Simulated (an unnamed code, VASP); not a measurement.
## MgO (MgO (Fm-3m)): VASP beside the unnamed code

One calculation is typed for both programs; each brings its own data sets. How far apart do they land? The structure shown is the end of the unnamed-code relaxation below.

Method: plane waves, with VASP 6.6.1 beside it; single point at HSE06, in the unnamed code.

**1. Starting point**

Symmetry: Fm-3m, No. 225, cubic system. The conventional cell has a = 4.207 Å, b = 4.207 Å, c = 4.207 Å, α = 90.00°, β = 90.00°, γ = 90.00°. Mg has 6 O at 2.10 Å nearest. O has 6 Mg at 2.10 Å nearest. Farther neighbours and most contacts between anions are not listed.

**2. The unnamed code: relaxation, HSE06**

The unnamed code runs on its PAW soft_1 files.

This run makes the geometry at which the two programs are then compared.

input.yaml

```yaml
crystal:
  lattice:
    - [0.0, 2.10374764, 2.10374764]
    - [2.10374764, 0.0, 2.10374764]
    - [2.10374764, 2.10374764, 0.0]
  atoms:
    - { symbol: Mg, position: [0.0, 0.0, 0.0] }
    - { symbol: O, position: [0.5, 0.5, 0.5] }
basis:
  ecutwfc: 420.0
  ecutrho_ratio: 4
  xc_grid: 2
  fft_grid_basis: typed
  precision: f64
kpoints:
  mp_grid: { grid: [3, 3, 3], shift: [0.25, 0.25, 0.25] }
hamiltonian:
  xc: hse06
  pseudopotentials:
    kind: paw
    paw: { folder: soft_1, O: "soft_1/O.paw", Mg: "soft_1/Mg.paw" }
scf:
  max_iter: 60
  occupations: { method: fixed }
relax:
  f_tol: 0.03
  max_steps: 40
  escape_saddle: false
output:
  forces: true
checkpoint:
  write: "../host.hrelax.run"
  compress: false
  write_wavefunctions: true
  write_every: 100000
```

On the command line:

```bash
> dft run input.yaml --threads 4 --pin off --max-ram 14131MiB --backend cpu --events-out ev --progress --plain --runs-dir out
```

Numbers of over 12 decimals in the logs are rounded to 6 here.

What it wrote:

```text
Warning: kpoints.mp_grid.shift: disabling space-group detection — at a shift other than 0 and half a step a hybrid functional's run that is held to the crystal's symmetry can end above its lowest state, and by default nothing tells of it, so the full k-mesh is solved, and no spatial operation symmetrises the density, except that the density of a phonon batch's undisplaced supercell is averaged over the supercell's ow [...]
exact exchange: scf.exx.singularity resolves to wigner_seitz, which cuts the screened interaction at the faces of the exchange supercell's Wigner-Seitz cell, so that each pair interacts once, at the shortest of its separations (the periodic images that this leaves out come, for a point-like exchange hole, to about 0.042 eV on a filled level). The cut falls within the interaction's reach, and what an exchange supercel [...]
Engine: dft, aarch64-unknown-linux-gnu
Pseudopotentials: kind: paw
Pseudopotential: Mg, paw, valence charge 10, recommended cutoff 420 eV (normal), soft_1/Mg.paw
Pseudopotential: O, paw, valence charge 6, recommended cutoff 420 eV (normal), soft_1/O.paw
Functional definition: HSE06
[... 23 lines left out ...]
iter 3 solved again at ethr=3.22e-5 eV; its pass at ethr=5.15e-4 eV (dr2=5.16e-3 eV) is discarded
SCF iter   3: F=—  HF=-2494.087028 eV  |F-HF|=—  |Δ(HF+E_count)|=   5.17e-2  Δρ=5.64e-3  dr2=4.98e-3  ethr=3.22e-5  ⟨swp⟩=2.3  Hψ=1629  notcnv=0  defer=1
SCF iter   4: F=—  HF=-2494.090819 eV  |F-HF|=—  |Δ(HF+E_count)|=   3.79e-3  Δρ=5.39e-3  dr2=3.62e-3  ethr=3.11e-5  ⟨swp⟩=3.0  Hψ=970  notcnv=0
SCF iter   5: F=—  HF=-2494.089805 eV  |F-HF|=—  |Δ(HF+E_count)|=   1.01e-3  Δρ=4.47e-4  dr2=1.32e-5  ethr=2.27e-5  ⟨swp⟩=3.0  Hψ=809  notcnv=0
SCF iter   6: F=—  HF=-2494.089829 eV  |F-HF|=—  |Δ(HF+E_count)|=   2.40e-5  Δρ=7.59e-5  dr2=3.49e-7  ethr=8.27e-8  ⟨swp⟩=3.8  Hψ=1004  notcnv=0
SCF iter   7: F=-2494.089829 eV  HF=-2494.089829 eV  |F-HF|=2.47e-9  |Δ(HF+E_count)|=   1.10e-7  Δρ=9.26e-6  dr2=5.58e-9  ethr=2.18e-9  ⟨swp⟩=3.0  Hψ=1016  notcnv=0
SCF 1 converged in 7 iterations: F = -2494.089829 eV  dr2 = 5.58e-9
  greatest PAW one-centre occupation: 1.000 electrons in one spin orbital (limit 2), on the Mg atom at site 0 (counted from 0), in its partial waves of l = 0
Initial density: handed on by an earlier stage of this run
Initial wavefunctions: those handed on with the density
Functional: x = pbe(κ = 0.804, μ = 0.219515) + 0.25 (exact − pbe) at short range (hse, ω = 0.207870 Å⁻¹), c = pbe(β = 0.066725); HSE06 as pw.x's `hse` composes it (authors' and Libxc's form: `xc: wpbeh`)
Exchange kernel: α = 0.2500, screened, ω = 0.2079 Å⁻¹, Wigner–Seitz truncation, v(0) = 788.2605 eV·Å³, q-mesh 3×3×3, nearest image of the exchange supercell L = 8.93 Å, pair-density grid 12×12×12, without the augmentation charges, whose exchange is taken in its separable form by FFT convolution over the k-point mesh (sized by the pseudopotential files, 18×18×18 at the most), smooth part of the exact exchange by density-matrix convolution
Frozen-core exchange: fock
iter 1 solved again at ethr=3.58e-5 eV; its pass at ethr=1.00e-1 eV (dr2=5.73e-3 eV) is discarded
SCF iter   1: F=—  HF=-2494.308253 eV  |F-HF|=—  |Δ(HF+E_count)|=         —  Δρ=8.01e-3  dr2=5.93e-3  ethr=3.58e-5  ⟨swp⟩=4.1  Hψ=1783  notcnv=0
preconditioner: auto → none  [insulator: Δε(μ)=7.047 eV  Ē_g=21.125 eV  n_scr=8 (ndim 8)  ℏωp=24.3 eV  f_vac=0.000]
SCF iter   2: F=—  HF=-2494.305831 eV  |F-HF|=—  |Δ(HF+E_count)|=   2.42e-3  Δρ=3.93e-3  dr2=1.20e-3  ethr=3.37e-5  ⟨swp⟩=2.0  Hψ=756  notcnv=0
SCF iter   3: F=—  HF=-2494.308949 eV  |F-HF|=—  |Δ(HF+E_count)|=   3.12e-3  Δρ=1.30e-3  dr2=3.37e-4  ethr=5.74e-6  ⟨swp⟩=2.9  Hψ=794  notcnv=0
SCF iter   4: F=—  HF=-2494.308864 eV  |F-HF|=—  |Δ(HF+E_count)|=   8.45e-5  Δρ=4.75e-4  dr2=3.93e-5  ethr=2.04e-6  ⟨swp⟩=3.0  Hψ=826  notcnv=0
SCF iter   5: F=—  HF=-2494.308856 eV  |F-HF|=—  |Δ(HF+E_count)|=   8.73e-6  Δρ=7.08e-5  dr2=3.16e-6  ethr=1.80e-7  ⟨swp⟩=3.0  Hψ=837  notcnv=0
SCF iter   6: F=—  HF=-2494.308875 eV  |F-HF|=—  |Δ(HF+E_count)|=   1.96e-5  Δρ=8.43e-5  dr2=1.45e-6  ethr=2.30e-9  ⟨swp⟩=4.0  Hψ=1141  notcnv=0
SCF iter   7: F=-2494.308875 eV  HF=-2494.308875 eV  |F-HF|=2.34e-7  |Δ(HF+E_count)|=   3.08e-7  Δρ=8.65e-6  dr2=9.58e-8  ethr=2.30e-9  ⟨swp⟩=3.0  Hψ=972  notcnv=0
SCF 2 converged in 7 iterations: F = -2494.308875 eV  dr2 = 9.58e-8
  Residual-converged pass: ⟨swp⟩=3.0  Hψ=728  notcnv=0  max |occ|·‖R‖ = 6.3e-6 eV (tolerance 6.7e-6 eV)  dr2=9.57e-8  dr2_onsite=2.04e-9  max |Δocc| = 0.0e0
hybrid outer 1: dexx = +3.340e-3 eV, tail = 3.10e-5 eV
Exchange kernel: α = 0.2500, screened, ω = 0.2079 Å⁻¹, Wigner–Seitz truncation, v(0) = 788.2605 eV·Å³, q-mesh 3×3×3, nearest image of the exchange supercell L = 8.93 Å, pair-density grid 12×12×12, without the augmentation charges, whose exchange is taken in its separable form by FFT convolution over the k-point mesh (sized by the pseudopotential files, 18×18×18 at the most), smooth part of the exact exchange by density-matrix convolution
Frozen-core exchange: fock
SCF iter   1: F=—  HF=-2494.308847 eV  |F-HF|=—  |Δ(HF+E_count)|=         —  Δρ=5.61e-5  dr2=5.41e-7  ethr=9.70e-7  ⟨swp⟩=2.0  Hψ=756  notcnv=0
preconditioner: auto → none  [insulator: Δε(μ)=7.069 eV  Ē_g=21.118 eV  n_scr=8 (ndim 8)  ℏωp=24.3 eV  f_vac=0.000]
SCF iter   2: F=—  HF=-2494.308847 eV  |F-HF|=—  |Δ(HF+E_count)|=   1.68e-7  Δρ=1.70e-5  dr2=3.53e-8  ethr=3.21e-9  ⟨swp⟩=3.0  Hψ=1077  notcnv=0
SCF iter   3: F=-2494.308847 eV  HF=-2494.308847 eV  |F-HF|=4.00e-11  |Δ(HF+E_count)|=   1.34e-7  Δρ=2.08e-6  dr2=3.63e-10  ethr=1.11e-10  ⟨swp⟩=3.4  Hψ=1063  notcnv=0
SCF 3 converged in 3 iterations: F = -2494.308847 eV  dr2 = 3.63e-10
  Residual-converged pass: ⟨swp⟩=2.8  Hψ=697  notcnv=0  max |occ|·‖R‖ = 2.6e-6 eV (tolerance 2.7e-6 eV)  dr2=3.62e-10  dr2_onsite=1.54e-10  max |Δocc| = 0.0e0
hybrid outer 2: dexx = +9.943e-8 eV, tail = 1.24e-8 eV, Δε = 2.05e-3 eV (about 8.22e-5 eV left of the loop's levels), ΔF = 1.97e-4 eV/Å (tail 1.11e-4)
relax step   1: F+E_penalty+E_count = -2494.30884707 eV  Δ(F+E_penalty+E_count) = +0.000e0 eV  max|allowed force component| = 1.392e-5 eV/Å  Δτ_max = 0.0000 Å  (17 SCF iters, accepted)
hybrid SCF converged: 2 outer / 10 inner (+7 warm-up), last move |dexx| = 9.94e-8 eV, tail = 1.24e-8 eV
Stability not checked: this state was not tested for a lower state beside it, because the functional holds exact exchange (a hybrid, or Hartree-Fock), whose exchange loop this test does not read (fock_operator; see scf.lower_state_search)
Free energy (F): -2494.308847 eV
Frozen-core exchange: fock
Harris-Foulkes:  -2494.308847 eV  (|F-HF|=4.00e-11)
Internal energy: -2494.308847 eV  (E = F + TS)
E sigma→0 (E₀):  -2494.308847 eV
Fermi energy:    6.800663 eV
--- Per-component energies (eV) ---
  E_band       = -340.253289
  E_kinetic    = 244.820470
  E_local      = -1691.335106  (includes V_loc(G=0)·N_el)
  E_nonlocal   = 244.887422
  E_hartree    = 562.268661
  E_xc         = -81.251430
  E_vxc        = -103.127865  (∫ρ·V_xc dr)
  E_exx        = -71.526935  (= α·E_x^exact, valence–valence)
  E_paw        = -411.344979  (= ΣΔE_a)
  E_vpaw       = -16.982225  (= ΣTr[D̂ρ^β])
  E_aug_tail   = 0.000733  (compensation charges beyond the density's cutoff)
  E_ewald      = -1290.766141
  E_core_change = -0.061541  (= ΣΔE_core)
  E_smearing   = -0.000000  (= −TS)
  E_closure    = -0.000000  (closes the sum)
  Σ components = -2494.308847   (vs F -2494.308847, Δ=0.00e0)
--- Forces (eV/Å), atoms counted from 1 ---
  atom   1  Mg    -0.00000296    -0.00000079    -0.00000152
  atom   2  O      0.00002488     0.00000262     0.00000706
  max |Σ_I F_I| component: 2.19e-5 eV/Å
--- Band table (eV; the first three rows and the last of 27) ---
  k-point 0: bands = ["-69.7684", "-34.6478", "-34.6400", "-34.6400", "-11.8716", "6.3882", "6.8007", "6.8007", "13.8689", "23.6561"]
  k-point 1: bands = ["-69.7615", "-34.7110", "-34.6534", "-34.6450", "-10.8058", "2.7335", "5.9538", "6.2799", "16.8371", "21.2591"]
  k-point 2: bands = ["-69.7628", "-34.6984", "-34.6482", "-34.6480", "-11.0246", "3.3356", "6.2371", "6.2390", "16.5811", "21.0493"]
  k-point 26: bands = ["-69.7646", "-34.6862", "-34.6434", "-34.6434", "-11.3125", "4.0933", "6.4876", "6.4876", "15.8311", "21.4354"]
  guard bands above this table: 2 of the run's 12 bands. The solve was not asked for them (output.publish_guard_bands: true or output.eigenvalues: true publishes all)
--- Relaxed structure (1 steps of the walk, 1 accepted, 0 SCFs on fresh bases) ---
  F+E_penalty+E_count = -2494.30884707 eV   max|allowed force component| = 1.392e-5 eV/Å
  atoms:
    - { symbol: Mg, position: [0.0, 0.0, 0.0] }
    - { symbol: O, position: [0.500000, 0.500000, 0.500000] }
```

Run time: 1.6 s. Hardware: 4 threads of Arm Neoverse V2, shared host; peak memory 0.35 GiB.

**3. VASP: single point, HSE06**

The same cell, functional and mesh now go to VASP, with its own data sets.

Lines of VASP's logs that name or quote its potential files are left out.

The run reads the wave functions of an earlier VASP run, which isn't shown here.

INCAR

```
SYSTEM = MgO
PREC = Accurate
ENCUT = 520
EDIFF = 1E-06
NELM = 100
ISMEAR = 0
SIGMA = 0.01
LREAL = .FALSE.
ALGO = Normal
LHFCALC = .TRUE.
AEXX = 0.25
GGA = PE
HFSCREEN = 0.208
LASPH = .TRUE.
NBANDS = 10
PRECFOCK = Fast
LORBIT = 11
LWAVE = .FALSE.
LCHARG = .FALSE.
ISIF = 2
ISYM = 0
```

POSCAR

```
MgO
1.0
    0.0000000000      2.1037476400      2.1037476400
    2.1037476400      0.0000000000      2.1037476400
    2.1037476400      2.1037476400      0.0000000000
Mg O
1 1
Direct
    0.0000000000      0.0000000000      0.0000000000
    0.5000000000      0.5000000000      0.5000000000
```

KPOINTS

```
Automatic mesh
0
Gamma
3 3 3
0.25 0.25 0.25
```

PAW data sets: Mg and O (PBE family, release 64).

On the command line:

```bash
> export OMP_NUM_THREADS=3
> mpirun -np 1 vasp_std
```

What it wrote:

```text
[banner, memory and clock lines left out]
running    1 mpi-ranks, on    1 nodes
 distrk:  each k-point on    1 cores,    1 groups
 distr:  one band on    1 cores,    1 groups
 Offloading initialized ...    1 GPUs detected
 POSCAR found type information on POSCAR MgO
 POSCAR found :  2 types and       2 ions
 LDA part: xc-table for (Slater+PW92), standard interpolation
|                                                                             |
|           W    W    AA    RRRRR   N    N  II  N    N   GGGG   !!!           |
|           W    W   A  A   R    R  NN   N  II  NN   N  G    G  !!!           |
|           W    W  A    A  R    R  N N  N  II  N N  N  G       !!!           |
|           W WW W  AAAAAA  RRRRR   N  N N  II  N  N N  G  GGG   !            |
|           WW  WW  A    A  R   R   N   NN  II  N   NN  G    G                |
|           W    W  A    A  R    R  N    N  II  N    N   GGGG   !!!           |
|                                                                             |
|     Your generating k-point grid is not commensurate with the symmetry      |
|     of the lattice. This can cause slow convergence with respect to         |
|     k-points for HF-type calculations.                                      |
|     Suggested SOLUTIONS:                                                    |
|      ) If not already the case, use automatic k-point generation,           |
|      ) and/or shift your grid to Gamma (G) (e.g. required for               |
|        hexagonal, fcc, and fcc-orthorhombic lattices).                      |
|      ) and/or set KBLOWUP = .FALSE.                                         |
|                                                                             |

 found WAVECAR, reading the header
 POSCAR, INCAR and KPOINTS ok, starting setup
 FFT: planning ... GRIDC
 FFT: planning ... GRID_SOFT
 FFT: planning ... GRID
 reading WAVECAR
 the WAVECAR file was read successfully
 initial charge from wavefunction
 entering main loop
       N       E                     dE             d eps       ncg     rms          rms(c)
DAV:   1    -0.141731588763E+02   -0.14173E+02   -0.33399E-01  2166   0.406E+00    0.286E-01
DAV:   2    -0.141744597389E+02   -0.13009E-02   -0.23043E-03  2348   0.423E-01    0.200E-01
DAV:   3    -0.141740091764E+02    0.45056E-03   -0.36287E-04  2296   0.120E-01    0.127E-01
[... 3 lines left out ...]
DAV:   7    -0.141737960388E+02    0.54181E-05   -0.22147E-06  2224   0.169E-02    0.149E-02
DAV:   8    -0.141737942761E+02    0.17627E-05   -0.82996E-07  1176   0.100E-02    0.892E-03
DAV:   9    -0.141737937130E+02    0.56311E-06   -0.32895E-07  1176   0.692E-03
   1 F= -.14173794E+02 E0= -.14173794E+02  d E =-.104732E-69
```

Parts of OUTCAR (step 3):

```text
ion  position               nearest neighbor table
   1  0.000  0.000  0.000-   2 2.10   2 2.10   2 2.10   2 2.10   2 2.10   2 2.10
   2  0.500  0.500  0.500-   1 2.10   1 2.10   1 2.10   1 2.10   1 2.10   1 2.10

 Found    108 irreducible k-points:

   k-points           NKPTS =    108   k-points in BZ     NKDIM =    216   number of bands    NBANDS=     10

   dimension x,y,z NGX =    24 NGY =   24 NGZ =   24
   dimension x,y,z NGXF=    48 NGYF=   48 NGZF=   48

   ENCUT  =  520.0 eV  38.22 Ry    6.18 a.u.   5.53  5.53  5.53*2*pi/ulx,y,z

   NELECT =       8.0000    total number of electrons

 k-points in reciprocal lattice and weights: Automatic mesh
   0.08333333  0.08333333  0.08333333       0.009
   0.08333333  0.00000000  0.00000000       0.009
   0.00000000  0.00000000 -0.08333333       0.009
   0.00000000  0.08333333  0.00000000       0.009
   0.41666667  0.08333333  0.08333333       0.009
   0.08333333  0.41666667  0.08333333       0.009
   0.08333333  0.08333333  0.41666667       0.009
   0.08333333  0.00000000 -0.33333333       0.009
   0.41666667  0.33333333  0.33333333       0.009
[...]
0.00000000  0.00000000  0.25000000       0.009
   0.00000000 -0.25000000  0.00000000       0.009

  exchange ACFDT corr.  =         0.00000000  see jH, gK, PRB 81, 115126

 average (electrostatic) potential at core
       1 -30.7647       2 -63.3484

 E-fermi :   2.0558

 k-point     1 :       0.0833    0.0833    0.0833
  band No.  band energies     occupation
      1     -16.7660      2.00000
      2       1.5153      2.00000
      3       1.9318      2.00000
      4       1.9318      2.00000
      5       8.9271      0.00000
      6      18.7656      0.00000
      7      19.9246      0.00000
      8      19.9246      0.00000
      9      25.0261      0.00000
    ...

 k-point     2 :       0.0833    0.0000    0.0000
  band No.  band energies     occupation
      1     -16.7661      2.00000
      2       1.5151      2.00000
      3       1.9318      2.00000
      4       1.9320      2.00000
      5       8.9271      0.00000
      6      18.7656      0.00000
      7      19.9246      0.00000
      8      19.9246      0.00000
      9      25.0501      0.00000
    ...

 k-point     3 :       0.0000    0.0000   -0.0833
  band No.  band energies     occupation
      1     -16.7661      2.00000
      2       1.5151      2.00000
      3       1.9318      2.00000
      4       1.9320      2.00000
      5       8.9271      0.00000
      6      18.7656      0.00000
      7      19.9246      0.00000
      8      19.9246      0.00000
      9      25.0044      0.00000
    ...

  Total       -0.0962699     -0.0962668     -0.0962661     -0.0617557     -0.0617558     -0.0617557
  in kB       -8.2830507     -8.2827791     -8.2827236     -5.3134503     -5.3134580     -5.3134521
  external PRESSURE =      -8.2828511 kB  Pullay stress =       0.0000000 kB

  energy-cutoff  :      520.00
  volume of cell :       18.62
      direct lattice vectors                 reciprocal lattice vectors
     0.000000000  2.103747640  2.103747640    -0.237671093  0.237671093  0.237671093
     2.103747640  0.000000000  2.103747640     0.237671093 -0.237671093  0.237671093
     2.103747640  2.103747640  0.000000000     0.237671093  0.237671093 -0.237671093

 POSITION                                       TOTAL-FORCE (eV/Angst)
 -----------------------------------------------------------------------------------
      0.00000      0.00000      0.00000         0.000000      0.000001     -0.000001
      2.10375      2.10375      2.10375        -0.000000     -0.000001      0.000001
 -----------------------------------------------------------------------------------
    total drift:                               -0.000000     -0.000001      0.000001

  FREE ENERGIE OF THE ION-ELECTRON SYSTEM (eV)
  ---------------------------------------------------
  free  energy   TOTEN  =       -14.1737937130 eV

  energy  without entropy=      -14.1737937130  energy(sigma->0) =      -14.17379371

 total charge
# of ion       s       p       d       tot
------------------------------------------
    1        0.143   0.178   0.079   0.400
    2        1.544   3.594   0.000   5.138
--------------------------------------------------
tot          1.687   3.771   0.079   5.537

[... 3 further parts left out ...]
```

The run ends at a pressure of -0.83 GPa.

**4. Differences**

Known differences besides the potentials themselves: exact exchange at q = 0 is treated differently, which shows on coarse meshes; VASP keeps PBE cores, the unnamed code makes them for the functional; fixed occupations in the unnamed code, narrow Gaussian smearing in VASP; the data sets hold 16 valence electrons in the unnamed code (on its PAW soft_1 files) and 8 in VASP; the cutoff is 420 eV in the unnamed code and 520 eV in VASP; VASP takes a coarser grid for exact exchange (PRECFOCK = Fast). Total energies have different zeros and are not compared.

Compared:

| quantity | unnamed code | VASP | difference |
| --- | --- | --- | --- |
| gap on the k mesh (eV) | 7.068 | 6.995 | +0.073 |

A gap on the mesh is an upper bound, since the band edges may lie between its points.

**5. What came out**

```yaml
difference_in_gap_on_the_k_mesh_single_point_hse06: 0.073 eV
```

What this shows: The difference in gap on the k mesh is 0.073 eV (single point, HSE06), within the 0.08 eV picked in this series as the mark of a large difference. The data sets hold unlike numbers of valence electrons (16 in the unnamed code and 8 in VASP), so part of the differences comes from the potentials. 1 further run of this series is not shown here. How closely two codes agree says nothing of how well the functional describes the real material.

**Rerun: VASP summed other k points than those typed**

The log of VASP's single point in step 3 has this warning:

```text
|     Your generating k-point grid is not commensurate with the symmetry      |
|     of the lattice. This can cause slow convergence with respect to         |
|     k-points for HF-type calculations.                                      |
|     Suggested SOLUTIONS:                                                    |
|      ) If not already the case, use automatic k-point generation,           |
|      ) and/or shift your grid to Gamma (G) (e.g. required for               |
|        hexagonal, fcc, and fcc-orthorhombic lattices).                      |
|      ) and/or set KBLOWUP = .FALSE.                                         |
```

KPOINTS asks for a 3×3×3 mesh shifted by a quarter step, which is 27 points. The lattice's rotations don't map that mesh onto itself, and even with ISYM = 0 VASP adds its images, so it ran on 108 points. The two programs therefore didn't have the same mesh.

The rerun sets ISYM = -1, which keeps the points as typed. It starts from fresh semilocal orbitals, as the first run did. Changes to INCAR:

```diff
-ISYM = 0
+ISYM = -1
```

VASP rounds the bands to 32 for these ranks. Started by `mpirun -np 32 vasp_std`, it ends with:

```text
DAV:  16    -0.141909358313E+02   -0.65332E-05   -0.58135E-06  3200   0.611E-03    0.996E-03
DAV:  17    -0.141909375703E+02   -0.17389E-05   -0.79224E-07  2688   0.231E-03    0.593E-03
DAV:  18    -0.141909383182E+02   -0.74789E-06   -0.36154E-07  1440   0.146E-03
   1 F= -.14190938E+02 E0= -.14190938E+02  d E =-.129643E-33
```

The runs of the test:

| run | k points | energy (eV) | gap (eV) | pressure (GPa) |
| --- | --- | --- | --- | --- |
| first run | 108 | -14.1738 | 6.995 | -0.83 |
| rerun | 27 | -14.1909 | 7.050 | -1.06 |

The warning on the mesh is gone from the rerun's log. The first run was on 1 × NVIDIA H100 80GB HBM3 (shared with other runs) with 1 MPI rank × 3 threads of AMD EPYC 7R13 (Zen 3), shared host. The rerun used another build of VASP 6.6.1, on 32 MPI ranks of AMD EPYC (Zen 3) in a virtual machine, shared host.

Other runs of this study shared this setting, and were rerun too:

| run | quantity | first | rerun |
| --- | --- | --- | --- |
| HSE06 single point | gap (eV) | 6.995 | 7.050 |

The energy goes from -14.1738 to -14.1909 eV and the gap goes from 6.995 to 7.050 eV (+0.8 %). The rerun's values are the ones to compare with the unnamed code's, although the first run had more k points.

Beside the unnamed code, whose run is unchanged (differences are the unnamed code less VASP):

| quantity | unnamed code | VASP, first | VASP, rerun | difference, first | difference, rerun |
| --- | --- | --- | --- | --- | --- |
| gap (eV), HSE06 single point (step 3) | 7.068 | 6.995 | 7.050 | +0.073 | +0.018 |

The rerun lies closer to the unnamed code, so VASP's set-up was at least part of the first difference there.

[Lines on the potential files, build, host, timing and source positions are cut from VASP's logs without a mark.]

[Logs are printed without paths, hosts, clocks, repeated set-up lines and the standing remarks that a program may print on its own settings, such as how far it seeks lower states.]

[Hosts, paths, dates, database ids (printed as entryN), source tags and the programs' standing remarks are cut or masked in the printed files.]
